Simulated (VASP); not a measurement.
A run of VASP 6.6.1 is set up as follows.

Contents of INCAR:

```
ALGO = Normal
DIPOL = 0.5 0.5 0.500
EDIFF = 1E-7
ENCUT = 520
GGA = PS
IDIPOL = 3
ISIF = 2
ISMEAR = 0
KPAR = 8
LASPH = T
LCHARG = T
LDIPOL = T
LREAL = F
LVACPOTAV = T
LVHAR = T
LWAVE = F
NELM = 100
PREC = Accurate
SIGMA = 0.05
```

The input KPOINTS:

```
k-points
0
Gamma
  8 6 1
```

POSCAR

```
AlN
1.0
    3.1130000000      0.0000000000      0.0000000000
    0.0000000000      4.9810000000      0.0000000000
    0.0000000000      0.0000000000     19.3783311067
Al N
12 12
Direct
    0.0000000001      0.0000000000      0.1290100776
    0.5000000000      0.5000000000      0.1753838180
    0.5000000001      0.0000000000      0.2681312986
    1.0000000000      0.5000000000      0.3145050389
    0.0000000001      0.0000000000      0.4072525194
    0.5000000000      0.5000000000      0.4536262597
    0.5000000001      0.0000000000      0.5463737403
    1.0000000000      0.5000000000      0.5927474806
    0.0000000001      0.0000000000      0.6854949611
    0.5000000000      0.5000000000      0.7318687014
    0.5000000001      0.0000000000      0.8246161820
    1.0000000000      0.5000000000      0.8709899224
    0.0000000001      0.3800000000      0.1290100776
    0.5000000000      0.8800000000      0.1753838180
    0.5000000001      0.3800000000      0.2681312986
    1.0000000000      0.8800000000      0.3145050389
    0.0000000001      0.3800000000      0.4072525194
    0.5000000000      0.8800000000      0.4536262597
    0.5000000001      0.3800000000      0.5463737403
    1.0000000000      0.8800000000      0.5927474806
    0.0000000001      0.3800000000      0.6854949611
    0.5000000000      0.8800000000      0.7318687014
    0.5000000001      0.3800000000      0.8246161820
    1.0000000000      0.8800000000      0.8709899224
```

Potentials or basis: VASP PAW PBE potentials, release 64 (Al, N).

Launch:

```console
$ cat potpaw_PBE.64/Al/POTCAR potpaw_PBE.64/N/POTCAR > POTCAR
$ mpirun -np 8 vasp_std > vasp.out
```

Problem. Estimate the largest force.

Solution. 2.516 eV/Å.

Problem. Predict the band gap on the k mesh.

Solution. 1.41 eV, indirect (least direct gap 1.43 eV).

Forces in eV/Å, atoms in the order of the input:
```
Al   0.000  1.725  1.832
Al   0.000 -1.217 -1.572
Al   0.000  0.325  0.203
Al   0.000 -0.301 -0.121
Al   0.000 -0.077  0.041
Al   0.000 -0.151 -0.025
Al   0.000 -0.151  0.025
Al   0.000 -0.077 -0.041
Al   0.000 -0.301  0.121
Al   0.000  0.325 -0.203
Al   0.000 -1.217  1.572
Al   0.000  1.725 -1.832
N    0.000 -0.713  0.370
N    0.000 -0.183 -1.170
N    0.000  0.220  0.486
N    0.000  0.109 -0.196
N    0.000  0.135  0.075
N    0.000  0.129 -0.044
N    0.000  0.129  0.044
N    0.000  0.135 -0.075
N    0.000  0.109  0.196
N    0.000  0.220 -0.486
N    0.000 -0.183  1.170
N    0.000 -0.713 -0.370
```

Caveat: the PAW data sets were made with another functional, which shifts forces and pressure a little.

Time and hardware: the VASP run behind this took 86 s of wall time on 8 MPI ranks of Intel Xeon Platinum 8488C (Sapphire Rapids). The host was shared with other jobs.

Follow-up:

There is a warning in the output of the VASP run above:

```
The minimum charge density times volume of the cell along the axis
of the dipole correction is larger 1E-1, which could mean that your
workfunction is not accurate as there is no field free region in
your cell. Please consider either increasing the size of your cell
along the dipole correction (vacuum dimension) or perhaps
increasing the precision of your calculation.
```

The vacuum is too thin. The density hasn't died away where the dipole correction puts its step in the potential, so the correction isn't reliable.

The run was repeated with 8 Å more vacuum around the slab, and nothing else changed.

The warning no longer appears.

|  | first run | second run |
| --- | --- | --- |
| gap on the k mesh (eV) | 1.41 | 1.50 |
| energy per atom, σ → 0 (eV) | -7.6029 | -7.5996 |
| largest force on an atom (eV/Å) | 2.516 | 2.596 |

With the change the largest force rises by 0.080 eV/Å and the gap rises by 0.09 eV. As far as this setting goes, the second run's values are the better ones. The other settings are as before, and weren't tested. A separate warning, that VASP found no points to average the vacuum level over, does appear in the second run's output, so the level should be checked against the potential.

Both runs used VASP 6.6.1, the later one in a build with local bug fixes that don't change this comparison. The second took 12 min on one core of an Intel Xeon 6975P-C, on a shared host.
